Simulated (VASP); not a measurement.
Crystal: MgO.

```
CELL_PARAMETERS angstrom
3.26308 0.00000 0.00000
-1.63154 2.82591 0.00000
0.00000 0.00000 4.91554
ATOMIC_POSITIONS crystal
Mg 0.66667 0.33333 0.50216
Mg 0.33333 0.66667 0.00216
O 0.66667 0.33333 0.90244
O 0.33333 0.66667 0.40244
```

Base run:

```yaml
Program: VASP 6.6.1
Functional: LDA
Potentials_or_basis: VASP PAW LDA potentials, release 64 (Mg, O)
Cutoff: 520 eV
k_mesh: 9 × 9 × 6
Occupations: fermi-dirac, width 0.05 eV
Spin: no spin polarisation
```

Its results: band gap on the k mesh 3.59 eV, direct; pressure -0.3 GPa; largest force 0.004 eV/Å.

Task: The run is repeated on the same cell with these changes: potentials or basis from VASP PAW LDA potentials, release 64 (Mg, O) to VASP PAW LDA potentials, release 64 (Mg_sv, O); cutoff from 520 eV to 600 eV; further incar settings from ALGO = Normal; EDIFF = 1e-06; NBANDS = 16 to ALGO = Normal; EDIFF = 1e-06; NBANDS = 24; valence electrons from 16 to 32. What comes out?

Result: Band gap on the k mesh 3.60 eV, direct; pressure 1.1 GPa; largest force 0.008 eV/Å.

Caveats: the cutoff is under 1.25 times the usual one of these potentials, so pressure, stress and relaxed cells hold a basis-set (Pulay) error (some runs).

A k mesh can miss the band edges.

Follow-up:

There is a fault in the input of one of the VASP runs behind these results (MgO, LDA, 9×9×6 mesh, Mg_sv). ENCUT = 600 eV leaves little margin over the default cutoff (ENMAX) of the Mg_sv potential. An incomplete basis shows most in the stress, where it acts as a false pressure (Pulay stress), and so also in a relaxed cell. The usual choice for stresses is about 1.3 times the largest ENMAX.

The run was repeated with this line in the INCAR, and nothing else changed:

```
ENCUT = 650
```

|  | first run | second run |
| --- | --- | --- |
| pressure (GPa) | 1.12 | 0.79 |
| gap on the k mesh (eV) | 3.60 | 3.60 |

With the change the pressure falls by 0.33 GPa. As far as this setting goes, the second run's values are the better ones. The other settings and the input cell are as before, and weren't tested.

Both runs used VASP 6.6.1, the later one in a build with local bug fixes that don't change this comparison. The second took 27 s on one core of an Intel Xeon 6975P-C, on a shared host.

The runs were started with:

```sh
mpirun -np 1 vasp_std > vasp.out
```
